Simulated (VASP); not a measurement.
# GaIr4: relaxation of cell and atoms with PBE

Crystal: GaIr4.

```
CELL_PARAMETERS angstrom
-2.78212 2.78212 2.78212
2.78212 -2.78212 2.78212
2.78212 2.78212 -2.78212
ATOMIC_POSITIONS crystal
Ga 0.00000 0.00000 0.00000
Ir 0.00000 0.63058 0.00000
Ir 0.36942 0.36942 0.36942
Ir 0.00000 0.00000 0.63058
Ir 0.63058 0.00000 0.00000
```

```yaml
Program: VASP 6.6.1
Task: relaxation of cell and atoms
Functional: PBE
Potentials_or_basis: VASP PAW PBE potentials, release 64 (Ga_d, Ir)
Cutoff: 600 eV
k_mesh: 4 × 4 × 4
Occupations: gaussian, width 0.1 eV
Spin: no spin polarisation
Dipole_correction: no
Further_INCAR_settings: ALGO = Normal; EDIFF = 1e-07; IBRION = 2; EDIFFG = -0.04; NSW = 90; ISIF = 3
```

```yaml
Relaxed_volume: 17.40 Å³/atom
Relaxed_cell: a = 4.835 Å, b = 4.835 Å, c = 4.835 Å, α = 109.47°, β = 109.47°, γ = 109.47°
Space_group_after_relaxing_to_0.05_Å: Im-3m (No. 229)
Energy_gained_by_relaxing: 4822.8 meV/atom
Ionic_steps: 15
Pressure_after_relaxing: 0.1 GPa
Largest_force_after_relaxing: 0.033 eV/Å
```

Forces on the atoms (eV/Å):
```
Ga   0.000  0.000  0.000
Ir  -0.019  0.019 -0.019
Ir   0.019  0.019  0.019
Ir  -0.019 -0.019  0.019
Ir   0.019 -0.019 -0.019
```

The path:
| step | energy change (eV) | largest force (eV/Å) | pressure (GPa) | volume (Å³) |
| --- | --- | --- | --- | --- |
| 1 | 0.0000 | 27.5214 | 98.12 | 86.14 |
| 2 | -4.7675 | 1.2560 | -6.26 | 295.96 |
| 3 | -5.0335 | 1.1840 | -7.02 | 282.35 |
| 4 | -5.4017 | 1.0863 | -7.97 | 268.02 |
| 5 | -13.5997 | 0.0131 | -22.32 | 160.27 |
| 6 | -20.2800 | 0.2363 | -27.05 | 119.40 |
| 7 | -22.2220 | 2.1991 | -16.31 | 101.86 |
| 8 | -22.2282 | 2.7300 | -12.95 | 99.44 |
| 9 | -22.2381 | 2.5361 | -14.18 | 100.28 |
| 10 | -23.6740 | 1.7553 | 13.85 | 82.33 |
| 11 | -23.7084 | 1.9423 | 8.74 | 84.21 |
| 12 | -24.0586 | 0.6965 | 2.21 | 86.21 |
| 13 | -24.0999 | 0.0750 | 3.22 | 85.69 |
| 14 | -24.0900 | 0.1592 | -3.71 | 88.81 |
| 15 | -24.1138 | 0.0327 | 0.08 | 87.02 |

Final structure:
```yaml
crystal:
  lattice:
    - [-2.79158, 2.79158, 2.79158]
    - [2.79158, -2.79158, 2.79158]
    - [2.79158, 2.79158, -2.79158]
  atoms:
    - { symbol: Ga, position: [0.00000, 0.00000, 0.00000] }
    - { symbol: Ir, position: [0.00000, 0.50037, 0.00000] }
    - { symbol: Ir, position: [0.49963, 0.49963, 0.49963] }
    - { symbol: Ir, position: [0.00000, 0.00000, 0.50037] }
    - { symbol: Ir, position: [0.50037, 0.00000, 0.00000] }
```

Levels at points of the mesh, in eV from the Fermi level:
| k point | band 22 | band 23 | band 24 | band 25 | band 26 | band 27 |
| --- | --- | --- | --- | --- | --- | --- |
| (0.00, 0.00, 0.00) | 0.02 | 0.02 | 0.51 | 0.51 | 0.51 | 1.95 |
| (0.50, 0.00, 0.00) | -1.17 | -0.81 | -0.66 | -0.38 | -0.28 | -0.14 |
| (0.50, 0.50, 0.50) | -0.40 | -0.40 | 0.17 | 0.82 | 0.82 | 2.08 |

Run time: 6.3 min on 1 thread of AMD EPYC 7R13 Processor (Zen 3) (shared host), peak memory 0.23 GiB.

Caveat: the k points lie up to 0.40 Å⁻¹ apart in the final cell; the bands computed are all filled at some k points, so no gap is given; spin-orbit coupling is left out, which moves the levels of the heavy elements.

Refining the calculation:

There is a warning in the output of the VASP run above:

```
Your highest band is occupied at some k-points! Unless you are
performing a calculation for an insulator or semiconductor, without
unoccupied bands, you have included TOO FEW BANDS!! Please increase
the parameter NBANDS in file INCAR to ensure that the highest band
is unoccupied at all k-points. It is always recommended to include
a few unoccupied bands to accelerate the convergence of
molecular-dynamics runs (even for insulators or semiconductors),
since the presence of unoccupied bands improves wavefunction
prediction and helps to suppress 'band-crossings'.
```

With 29 bands the highest one wasn't always empty. A run without an empty band can't tell whether further states should be occupied, and if they should, its results are off.

The run was repeated with this line in the INCAR, and nothing else changed:

```
NBANDS = 41
```

The warning no longer appears.

|  | first run | second run |
| --- | --- | --- |
| relaxed volume per atom (Å³) | 17.40 | 17.40 |
| relaxed length of the first cell vector (Å) | 4.835 | 4.835 |

Here the values hardly move, which could only be known by checking.

Both runs used VASP 6.6.1, the later one in a build with local bug fixes. The second took 6.9 min on one core of an Intel Xeon 6975P-C, on a shared host.

The run was launched with:

```sh
cat potpaw_PBE.64/Ga_d/POTCAR potpaw_PBE.64/Ir/POTCAR > POTCAR
mpirun -np 1 vasp_std > vasp.out
```
